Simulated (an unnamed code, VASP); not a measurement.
**As: VASP beside the unnamed code**

Aim: how closely do two programs agree when they are given the same cell, functional and k mesh? The cell is taken from a series of runs on this material, whose earlier steps may have relaxed, scaled, displaced or heated it; both programs get it as it stands.

Main program and level: unnamed code; plane waves, with VASP 6.6.1 beside it; PBE.

## Step 1: Starting point

The cell holds 2 atoms: 2 As. Cell: a = 3.642 Å, b = 3.615 Å, c = 26.580 Å, α = 90.0°, β = 90.0°, γ = 120.2°. Vacuum lies along c.

Coordinates:

```
As
1.0
     3.64230    0.00000    0.00000
    -1.82115    3.12309    0.00000
     0.00000    0.00000   26.58000
As
2
Cartesian
  0.0000 2.0800 10.6929
  1.8212 1.0431 9.3071
```

## Step 2: VASP: zone-centre phonons, PBE, pair 1

Second derivatives magnify differences that forces hide, and they need a tight electronic threshold.

Lines of VASP's logs that name or quote its potential files are left out.

Input file INCAR:

```
SYSTEM = As
PREC = Accurate
ENCUT = 500
EDIFF = 1E-08
NELM = 120
ISMEAR = 0
SIGMA = 0.01
LREAL = .FALSE.
ALGO = Normal
GGA = PE
NBANDS = 11
LORBIT = 11
LWAVE = .FALSE.
LCHARG = .FALSE.
ISIF = 2
LDIPOL = .TRUE.
IDIPOL = 3
DIPOL = 0.5 0.5 0.376
LVHAR = .TRUE.
IBRION = 8
LASPH = .TRUE.
GGA_COMPAT = .FALSE.
EFERMI = MIDGAP
NELMDL = -8
KPAR = 2
```

Input file POSCAR:

```
As
1.0
    3.6423011274      0.0000000000      0.0000000000
   -1.8211505637      3.1230943609      0.0000000000
    0.0000000000      0.0000000000     26.5800000000
As
2
Direct
    0.3330059418      0.6660118836      0.4022928199
    0.6669940582      0.3339881164      0.3501526278
```

Input file KPOINTS:

```
Automatic mesh
0
Gamma
9 9 1
0 0 0
```

Potentials, in the order of the species: As (PBE family, release 64).

Started as:

```console
$ mpirun -np 2 vasp_std
```

Numbers of over 12 decimals in the logs are rounded to 6 here.

Output:

```text
[banner, memory and clock lines left out]
running    2 mpi-ranks, on    1 nodes
 distrk:  each k-point on    1 cores,    2 groups
 distr:  one band on    1 cores,    1 groups

 POSCAR found type information on POSCAR As
 POSCAR found :  1 types and       2 ions
 LDA part: xc-table for (Slater+PW92), standard interpolation
 POSCAR, INCAR and KPOINTS ok, starting setup
 FFT: planning ... GRIDC
 FFT: planning ... GRID_SOFT
 FFT: planning ... GRID
 WAVECAR not read
 entering main loop
       N       E                     dE             d eps       ncg     rms          rms(c)
DAV:   1     0.645340875255E+02    0.64534E+02   -0.26215E+03   550   0.553E+02
DAV:   2    -0.218809652252E+01   -0.66722E+02   -0.59158E+02   872   0.903E+01
DAV:   3    -0.929716259426E+01   -0.71091E+01   -0.70947E+01   783   0.412E+01
DAV:   4    -0.938841207567E+01   -0.91249E-01   -0.91224E-01   735   0.562E+00
DAV:   5    -0.938932875566E+01   -0.91668E-03   -0.91666E-03   774   0.536E-01
DAV:   6    -0.938933167466E+01   -0.29190E-05   -0.29190E-05   761   0.303E-02
DAV:   7    -0.938933171358E+01   -0.38921E-07   -0.38834E-07   830   0.310E-03
DAV:   8    -0.938933171399E+01   -0.40905E-09   -0.33320E-09   788   0.193E-04    0.324E+00
DAV:   9    -0.935125998355E+01    0.38072E-01   -0.18878E-02   613   0.722E-01    0.194E+00
DAV:  10    -0.932950963190E+01    0.21750E-01   -0.40958E-02   672   0.107E+00    0.121E-01
DAV:  11    -0.932957435572E+01   -0.64724E-04   -0.14219E-03   742   0.198E-01    0.447E-02
DAV:  12    -0.932943728639E+01    0.13707E-03   -0.23602E-04   747   0.861E-02    0.207E-02
DAV:  13    -0.932942629486E+01    0.10992E-04   -0.41514E-05   755   0.288E-02    0.792E-03
DAV:  14    -0.932944433633E+01   -0.18041E-04   -0.19938E-05   682   0.175E-02    0.615E-03
[...]
DAV:  19    -0.932964095829E+01   -0.81038E-05   -0.48381E-07   761   0.162E-03    0.470E-04
DAV:  20    -0.932964750698E+01   -0.65487E-05   -0.17884E-07   685   0.995E-04    0.118E-04
DAV:  21    -0.932964859021E+01   -0.10832E-05   -0.14855E-08   765   0.313E-04    0.853E-05
DAV:  22    -0.932964976862E+01   -0.11784E-05   -0.33639E-08   670   0.382E-04    0.502E-05
DAV:  23    -0.932964989645E+01   -0.12784E-06   -0.12834E-09   809   0.952E-05    0.155E-05
DAV:  24    -0.932964993672E+01   -0.40261E-07    0.21086E-10   637   0.441E-05    0.736E-06
DAV:  25    -0.932964994975E+01   -0.13032E-07    0.46514E-10   607   0.225E-05    0.225E-06
DAV:  26    -0.932964995382E+01   -0.40752E-08    0.52979E-10   495   0.105E-05
   1 F= -.93296500E+01 E0= -.93296500E+01  d E =0.000000E+00
 Linear response reoptimize wavefunctions to high precision
DAV:   1    -0.932964995422E+01   -0.40018E-09    0.55467E-10   689   0.332E-06
DAV:   2    -0.932964995421E+01    0.14552E-10    0.55584E-10   425   0.433E-07
 Linear response DOF=           3
 Linear response progress:
  Degree of freedom:   1/  3
       N       E                     dE             d eps       ncg     rms          rms(c)
RMM:   1    -0.390399902840E-01   -0.39040E-01    0.36575E-02  2191   0.106E+00
RMM:   2    -0.378840714389E-01    0.11559E-02   -0.17380E-03  1473   0.245E-01    0.572E-02
RMM:   3    -0.378605383239E-01    0.23533E-04   -0.48183E-05  1450   0.429E-02    0.334E-02
RMM:   4    -0.378636274049E-01   -0.30891E-05   -0.15662E-05  1568   0.287E-02    0.354E-03
RMM:   5    -0.378571510091E-01    0.64764E-05   -0.15531E-07  1631   0.458E-03    0.948E-04
RMM:   6    -0.378538691806E-01    0.32818E-05    0.24929E-08  1670   0.117E-03    0.304E-04
RMM:   7    -0.378527891386E-01    0.10800E-05    0.25999E-08  1653   0.511E-04    0.539E-05
RMM:   8    -0.378528241265E-01   -0.34988E-07   -0.39979E-09  1745   0.896E-05    0.281E-05
RMM:   9    -0.378528547562E-01   -0.30630E-07    0.39193E-09  1675   0.453E-05    0.102E-05
RMM:  10    -0.378528306617E-01    0.24094E-07    0.78534E-10  1718   0.278E-05    0.208E-06
RMM:  11    -0.378528341417E-01   -0.34799E-08    0.11937E-10  1717   0.577E-06    0.393E-07
 first order change of Fermi-energy  -0.44736E-03
 force on displaced ion       1 direction 1 :  -7.631   0.002   0.001
 Linear response progress:
  Degree of freedom:   2/  3
       N       E                     dE             d eps       ncg     rms          rms(c)
RMM:   1    -0.386979267691E-01   -0.38698E-01    0.37504E-02  1336   0.106E+00
RMM:   2    -0.377349512290E-01    0.96298E-03   -0.16724E-03   891   0.239E-01    0.569E-02
RMM:   3    -0.377112706856E-01    0.23681E-04   -0.65765E-05   889   0.418E-02    0.333E-02
RMM:   4    -0.377124161412E-01   -0.11455E-05   -0.19866E-05   968   0.286E-02    0.351E-03
RMM:   5    -0.377063510741E-01    0.60651E-05   -0.18346E-06  1000   0.454E-03    0.954E-04
RMM:   6    -0.377031074520E-01    0.32436E-05    0.34963E-08  1010   0.118E-03    0.312E-04
RMM:   7    -0.377022263435E-01    0.88111E-06   -0.60980E-08  1036   0.395E-04    0.111E-04
RMM:   8    -0.377019634527E-01    0.26289E-06    0.17114E-08  1055   0.211E-04    0.293E-05
RMM:   9    -0.377020092154E-01   -0.45763E-07   -0.54659E-09  1051   0.521E-05    0.111E-05
RMM:  10    -0.377019855397E-01    0.23676E-07   -0.24854E-09  1053   0.290E-05    0.214E-06
RMM:  11    -0.377019891214E-01   -0.35816E-08   -0.48760E-10  1040   0.546E-06    0.436E-07
 first order change of Fermi-energy  -0.88587E+00
 force on displaced ion       1 direction 2 :  -0.000  -7.763   0.094
 Linear response progress:
  Degree of freedom:   3/  3
       N       E                     dE             d eps       ncg     rms          rms(c)
RMM:   1    -0.627502715625E-01   -0.62750E-01    0.25141E-02  1288   0.937E-01
RMM:   2    -0.614909776937E-01    0.12593E-02   -0.12388E-03  1022   0.208E-01    0.145E-01
RMM:   3    -0.594022238845E-01    0.20888E-02   -0.34697E-03  1010   0.188E-01    0.858E-02
[... 10 lines left out ...]
RMM:  14    -0.591891128778E-01    0.16223E-05   -0.42828E-07  1116   0.294E-04    0.283E-05
RMM:  15    -0.591885960586E-01    0.51682E-06   -0.60878E-07  1093   0.114E-04    0.116E-05
RMM:  16    -0.591886604643E-01   -0.64406E-07   -0.15088E-07  1086   0.570E-05    0.114E-05
RMM:  17    -0.591888741897E-01   -0.21373E-06   -0.81899E-08  1100   0.333E-05    0.517E-06
RMM:  18    -0.591893688601E-01   -0.49467E-06   -0.50316E-08  1105   0.253E-05    0.241E-06
RMM:  19    -0.591894259026E-01   -0.57043E-07   -0.32113E-08  1025   0.547E-06    0.158E-06
RMM:  20    -0.591895907606E-01   -0.16486E-06   -0.62301E-09  1009   0.782E-06    0.107E-06
RMM:  21    -0.591896177851E-01   -0.27024E-07   -0.12004E-08   921   0.234E-06    0.696E-07
RMM:  22    -0.591896383159E-01   -0.20531E-07    0.12322E-09   908   0.291E-06    0.295E-07
RMM:  23    -0.591896382539E-01    0.62000E-10    0.12427E-09   821   0.142E-06    0.219E-07
 first order change of Fermi-energy   0.32061E+01
 force on displaced ion       1 direction 3 :   0.000   0.089 -12.741
 Linear response finished
```

From OUTCAR (step 2):

```text
ion  position               nearest neighbor table
   1  0.333  0.666  0.402-   2 2.50   2 2.51   2 2.51
   2  0.667  0.334  0.350-   1 2.50   1 2.51   1 2.51

  LATTYP: Found a base centered orthorhombic cell.
 ALAT       =     3.6423011274
 B/A-ratio  =     1.7149017896
 C/A-ratio  =     7.2975844309

 Subroutine GETGRP returns: Found  4 space group operations
 (whereof  2 operations were pure point group operations)

The static configuration has the point symmetry C_1h.
 The point group associated with its full space group is C_2h.

 Found     25 irreducible k-points:

   k-points           NKPTS =     25   k-points in BZ     NKDIM =     25   number of bands    NBANDS=     11

   dimension x,y,z NGX =    28 NGY =   28 NGZ =  196
   dimension x,y,z NGXF=    56 NGYF=   56 NGZF=  392

   ENCUT  =  500.0 eV  36.75 Ry    6.06 a.u.   6.64  6.59 48.46*2*pi/ulx,y,z

   NELECT =      10.0000    total number of electrons

 k-points in reciprocal lattice and weights: Automatic mesh
   0.00000000  0.00000000  0.00000000       0.012
   0.11111111  0.00000000  0.00000000       0.049
   0.22222222  0.00000000  0.00000000       0.049
   0.33333333  0.00000000  0.00000000       0.049
   0.44444444  0.00000000  0.00000000       0.049
   0.00000000  0.11111111  0.00000000       0.025
   0.11111111  0.11111111  0.00000000       0.049
   0.22222222  0.11111111  0.00000000       0.049
   0.33333333  0.11111111  0.00000000       0.049
[...]
0.00000000  0.44444444  0.00000000       0.025
   0.11111111  0.44444444  0.00000000       0.025

 dipolmoment           0.000000      0.000000      0.000000 electrons x Angstroem

 average (electrostatic) potential at core
       1 -58.2183       2 -58.2183

  Total       -0.2888476      0.0019778      0.1098095      0.0000000     -0.0009890      0.0000000
  in kB       -1.5306062      0.0104802      0.5818815      0.0000000     -0.0052406      0.0000000
  external PRESSURE =      -0.3127482 kB  Pullay stress =       0.0000000 kB

  energy-cutoff  :      500.00
  volume of cell :      302.35
      direct lattice vectors                 reciprocal lattice vectors
     3.642301127  0.000000000  0.000000000     0.274551709  0.160097628  0.000000000
    -1.821150564  3.123094361  0.000000000     0.000000000  0.320195257  0.000000000
     0.000000000  0.000000000 26.580000000     0.000000000  0.000000000  0.037622272

 POSITION                                       TOTAL-FORCE (eV/Angst)
 -----------------------------------------------------------------------------------
      0.00000      2.08002     10.69294         0.000000     -0.000704      0.080798
      1.82115      1.04308      9.30706        -0.000000      0.000704     -0.080798
 -----------------------------------------------------------------------------------
    total drift:                                0.000000     -0.000000     -0.000000

 Eigenvectors and eigenvalues of the dynamical matrix
 ----------------------------------------------------

   1 f  =    9.118007 THz    57.290125 2PiTHz  304.143964 cm-1    37.709029 meV
             X         Y         Z           dx          dy          dz
      0.000000  2.080018 10.692943    -0.000000   -0.012983    0.706988
      1.821151  1.043076  9.307057     0.000000    0.012983   -0.706988

   2 f  =    7.116100 THz    44.711776 2PiTHz  237.367551 cm-1    29.429812 meV
             X         Y         Z           dx          dy          dz
      0.000000  2.080018 10.692943    -0.000000   -0.706988   -0.012983
      1.821151  1.043076  9.307057     0.000000    0.706988    0.012983

   3 f  =    7.055708 THz    44.332322 2PiTHz  235.353092 cm-1    29.180051 meV
             X         Y         Z           dx          dy          dz
      0.000000  2.080018 10.692943    -0.707107    0.000000    0.000000
      1.821151  1.043076  9.307057     0.707107   -0.000000   -0.000000

   4 f  =    0.000000 THz     0.000000 2PiTHz    0.000002 cm-1     0.000000 meV
             X         Y         Z           dx          dy          dz
      0.000000  2.080018 10.692943     0.087709    0.680248   -0.171959
      1.821151  1.043076  9.307057     0.087709    0.680248   -0.171959

   5 f/i=    0.000000 THz     0.000000 2PiTHz    0.000001 cm-1     0.000000 meV
             X         Y         Z           dx          dy          dz
      0.000000  2.080018 10.692943     0.701645   -0.084735    0.022678
      1.821151  1.043076  9.307057     0.701645   -0.084735    0.022678

   6 f/i=    0.000000 THz     0.000001 2PiTHz    0.000006 cm-1     0.000001 meV
             X         Y         Z           dx          dy          dz
      0.000000  2.080018 10.692943     0.001211   -0.173444   -0.685504
      1.821151  1.043076  9.307057     0.001211   -0.173444   -0.685504

 ELASTIC MODULI CONTR FROM IONIC RELAXATION (kBar)
 Direction    XX          YY          ZZ          XY          YZ          ZX
 --------------------------------------------------------------------------------
 XX         -22.3046     -9.3877    -45.1891      0.0000    -20.5706      0.0000
 YY          -9.3877    -22.8634    -44.7686     -0.0000     22.5914     -0.0000
 ZZ         -45.1891    -44.7686   -126.6108      0.0000      0.8699      0.0000
 XY           0.0000     -0.0000      0.0000     -5.6544      0.0000    -20.4297
 YZ         -20.5706     22.5914      0.8699      0.0000    -70.6057      0.0000
 ZX           0.0000     -0.0000      0.0000    -20.4297      0.0000    -73.8141
 --------------------------------------------------------------------------------

 vacuum level on the upper side and lower side of the slab         1.403         1.403
```

The gap is read on the k-mesh alone, so it is an upper bound where the band edges lie off the mesh. Energies printed during the response cycles are not total energies of the cell.

## Step 3: unnamed code: zone-centre phonons, PBE, pair 1

The unnamed code runs on its PAW soft_1 files.

The same cell, functional and mesh now go to the unnamed code, which takes its cutoff from its data sets.

Input file input.yaml:

```yaml
crystal:
  lattice:
    - [3.6423011274, 0.0, 0.0]
    - [-1.8211505637, 3.1230943609, 0.0]
    - [0.0, 0.0, 26.58]
  atoms:
    - { symbol: As, position: [0.3330059418, 0.6660118836, 0.4022928199] }
    - { symbol: As, position: [0.6669940582, 0.3339881164, 0.3501526278] }
  periodic: [true, true, false]
kpoints:
  mp_grid: { grid: [9, 9, 1] }
hamiltonian:
  xc: pbe
  pseudopotentials: { kind: paw, paw: { folder: soft_1 } }
scf:
  occupations: { method: fixed }
output:
  eigenvalues: true
phonons:
  method: dfpt
```

Started as:

```console
$ dft run input.yaml --threads 4 --pin off --max-ram 16384MiB --backend cpu --events-out ev --progress --plain --runs-dir out
```

Output:

```text
Warning: crystal.symmetry: narrowed to the stabiliser of the run's FFT grids — unitary ops 4 → 2. A phonons.method: dfpt run fills in the rows of the dynamical matrix that it does not solve by its symmetry operations, which is exact only for operations that map its FFT grids onto themselves: filled in by any other, the frequencies could depend on the order in which like atoms are typed, or, by more than the grids' own error, on where the crystal sits among the grids' points. Excluded: 2 operations. The run can therefore solve more perturbations, solve them on more k-points, or both, and cost more. [rest of the remark cut]
Engine: dft, x86_64-unknown-linux-gnu
Pseudopotentials: kind: paw
Pseudopotential: As, paw, valence charge 15, recommended cutoff 420 eV (normal), soft_1/As.paw
Functional definition: PBE
  parameter kappa = 0.804
  parameter beta = 0.066725
  exchange = pbe_x(kappa = kappa, mu = beta*pi^2/3)
  correlation = pbe_c(beta = beta)
Crystal: 2 atoms, lattice volume = 302.354 Å³
Basis set: ecut = 420 eV, 5829 PW (Γ), exchange–correlation on 50×50×360 points (8 copies of the dense FFT grid, shifted against one another)
Bands: 19, of which v1, the nominal top of the filled ones, is band 15 counted from 1 (14 counted from 0)
Symmetry: 4 space group operations
k-points: 25 of 81 (irreducible under 2 space group operations, time reversal used)
Non-local potential: As, projectors of the file, l = 0: 2, l = 1: 2, l = 2: 3, l = 3: 1
PAW form: soft (Blöchl's): semilocal exchange-correlation on the pseudo side does not see the compensation charge
PAW one-centre angular grid: As, 590 points (default); XC on 64 Gauss nodes
Initial density: superposition of atomic densities (neutral atoms: chi_scale 0, normalization atom)
Initial wavefunctions: pseudopotential atomic-orbital guess
Functional: x = pbe(κ = 0.804, μ = 0.219515), c = pbe(β = 0.066725)
iter 1 solved again at ethr=9.45e-4 eV; its pass at ethr=3.10e-3 eV (dr2=2.84e-1 eV) is discarded
SCF iter   1: F=—  HF=-9712.321937 eV  |F-HF|=—  |Δ(HF+E_count)|=         —  Δρ=1.08e-2  dr2=2.86e-1  ethr=9.45e-4  ⟨swp⟩=1.9  Hψ=3055  notcnv=0  defer=41
preconditioner: auto → none  [insulator: Δε(μ)=1.698 eV  Ē_g=9.538 eV  n_scr=14 (ndim 8)  ℏωp=6.8 eV  f_vac=0.787  ε∞_Penn≈1.5]
SCF iter   2: F=—  HF=-9712.281812 eV  |F-HF|=—  |Δ(HF+E_count)|=   4.01e-2  Δρ=5.12e-3  dr2=5.09e-2  ethr=9.45e-4  ⟨swp⟩=2.8  Hψ=643  notcnv=0  defer=48
SCF iter   3: F=—  HF=-9712.278723 eV  |F-HF|=—  |Δ(HF+E_count)|=   3.09e-3  Δρ=7.96e-4  dr2=2.01e-3  ethr=1.70e-4  ⟨swp⟩=3.3  Hψ=839  notcnv=0  defer=49
SCF iter   4: F=—  HF=-9712.278063 eV  |F-HF|=—  |Δ(HF+E_count)|=   6.60e-4  Δρ=2.56e-4  dr2=7.07e-5  ethr=6.72e-6  ⟨swp⟩=4.0  Hψ=1106  notcnv=0  defer=50
SCF iter   5: F=—  HF=-9712.278081 eV  |F-HF|=—  |Δ(HF+E_count)|=   1.73e-5  Δρ=4.45e-5  dr2=2.02e-6  ethr=2.36e-7  ⟨swp⟩=2.8  Hψ=681  notcnv=0  defer=50
SCF iter   6: F=—  HF=-9712.278087 eV  |F-HF|=—  |Δ(HF+E_count)|=   6.26e-6  Δρ=5.82e-6  dr2=2.10e-7  ethr=6.75e-9  ⟨swp⟩=3.0  Hψ=947  notcnv=0  defer=47
SCF iter   7: F=—  HF=-9712.278087 eV  |F-HF|=—  |Δ(HF+E_count)|=   1.32e-7  Δρ=8.40e-7  dr2=2.15e-9  ethr=6.99e-10  ⟨swp⟩=3.0  Hψ=941  notcnv=0  defer=47
SCF iter   8: F=-9712.278087 eV  HF=-9712.278087 eV  |F-HF|=1.49e-10  |Δ(HF+E_count)|=  4.06e-10  Δρ=1.70e-7  dr2=6.38e-11  ethr=1.00e-12  ⟨swp⟩=19.4  Hψ=4639  notcnv=0
SCF 1 converged in 8 iterations: F = -9712.278087 eV  dr2 = 6.38e-11
  greatest PAW one-centre occupation: 0.999 electrons in one spin orbital (limit 2), on the As atom at site 1 (counted from 0), in its partial waves of l = 2
DFPT response loops at Γ: preconditioner auto → none (the input reference at scf.mixing.eps_inf says where Resta's filter doesn't serve); β = 0.50; Broyden in place of MSR1
SCF converged after 8 iterations
Free energy (F): -9712.278087 eV
Harris-Foulkes:  -9712.278087 eV  (|F-HF|=1.49e-10)
Internal energy: -9712.278087 eV  (E = F + TS)
E sigma→0 (E₀):  -9712.278087 eV
Fermi energy:    -5.387233 eV
--- Per-component energies (eV) ---
  E_band       = -914.568338
  E_kinetic    = 191.931304
  E_local      = -44731.174196  (includes V_loc(G=0)·N_el)
  E_nonlocal   = -786.000934
  E_hartree    = 22390.309304
  E_xc         = -139.381045
  E_vxc        = -145.416067  (∫ρ·V_xc dr)
  E_paw        = -4026.744820  (= ΣΔE_a)
  E_vpaw       = -224.526647  (= ΣTr[D̂ρ^β])
  E_aug_tail   = -0.000014  (compensation charges beyond the density's cutoff)
  E_ewald      = 17388.782315
  E_smearing   = -0.000000  (= −TS)
  E_closure    = 0.000000  (closes the sum)
  Σ components = -9712.278087   (vs F -9712.278087, Δ=0.00e0)
--- Band table (eV; the first three rows and the last of 25) ---
  k-point 0: bands = [... 11 lower, -12.5126, -5.8647, -5.4664, -5.3872, -3.5199, -1.9563 (-1.9563°), -1.8883, -0.5117]
  k-point 1: bands = [... 11 lower, -12.5009, -6.7006, -5.8093, -5.7918, -2.8877, -1.8409, -1.6112, -0.2869]
  k-point 2: bands = [... 11 lower, -12.6224, -8.2538, -6.4562, -5.7185, -3.5630, -1.1047 (-1.1047°), -1.0544, 0.1725]
  k-point 24: bands = [... 11 lower, -13.6373, -8.6324, -8.4850, -6.1382, -2.3678, -2.1790, -0.5448, 1.5778]
  ° read free of the cell's end (the report's vacuum.weakly_bound_levels)
--- Phonons (Γ-DFPT): 6 representative perturbations + reference, on 25 of 81 k-points (Σ response iterations 24) ---
  ASR residual: 1.073e-4 → 0.000e0 eV/Å²; symmetrization residual: 7.574e-6 eV/Å²
  The last average, over the group as it would stand without the narrowing to the FFT grids, took up to 0.000e0 eV/Å² of the zone centre's force constants
  ASR residual per site (eV/Å²): 1.07e-4 1.05e-4
  Γ frequencies (cm⁻¹): 0.00 0.00 0.00 232.84 234.95 300.79
  non-analytic LO–TO correction: not included (Born effective charges unavailable; polar crystals: no LO–TO splitting at Γ)
```

The job ended after 19 s (4 threads of Intel Xeon Platinum 8488C (Sapphire Rapids), shared host; peak memory 0.98 GiB).

## Rerun: the dipole correction in a response run

The input of VASP's phonon run in step 2 combines linear response (IBRION = 8) with the dipole correction (LDIPOL). VASP doesn't warn of that, but in this version the combination can spoil the modes that move atoms along the normal.

The rerun leaves the dipole correction out. Changes to INCAR:

```diff
-LDIPOL = .TRUE.
-IDIPOL = 3
-DIPOL = 0.5 0.5 0.376
-LVHAR = .TRUE.
-KPAR = 2
+KPAR = 4
```

KPAR shares the k points among the ranks. The runs of the test:

| run | LDIPOL |
| --- | --- |
| first run | on |
| rerun | off |
| finite displacements | on |

The modes in cm⁻¹, with imaginary ones negative and each column sorted, so that a row need not be the same vibration throughout:

| no. | first run | rerun | finite displacements | unnamed code, unchanged |
| --- | --- | --- | --- | --- |
| 1 | 0.0 | 0.0 | 0.0 | 0.0 |
| 2 | 0.0 | 0.0 | 0.0 | 0.0 |
| 3 | 0.0 | 0.0 | 0.0 | 0.0 |
| 4 | 235.4 | 235.4 | 235.2 | 232.8 |
| 5 | 237.4 | 237.4 | 237.4 | 234.9 |
| 6 | 304.1 | 304.0 | 304.0 | 300.8 |

Finite displacements (IBRION = 6) are an independent check, and do work with the dipole correction. Row by row, the rerun and that check differ by at most 0.2 cm⁻¹. The first run was on 2 MPI ranks of Intel Xeon Platinum 8488C (Sapphire Rapids), shared host. The new runs used another build of VASP 6.6.1, on 4 MPI ranks of AMD EPYC (Zen 4) in a virtual machine, shared host.

Row by row, the first run and the rerun differ by at most 0.2 cm⁻¹. Row by row, the rerun and the unnamed code differ by at most 3.3 cm⁻¹. The other numbers above are still those of the first settings.

(Continued in part 2 of 2.)

[Lines on the potential files, build, host, timing and source positions are cut from VASP's logs without a mark.]

[Logs are printed without paths, hosts, clocks, repeated set-up lines and the standing remarks that a program may print on its own settings, such as how far it seeks lower states.]

[Hosts, paths, dates, database ids (printed as entryN), source tags and the programs' standing remarks are cut or masked in the printed files.]

[VASP runs that did not converge can be left out without a line of their own.]
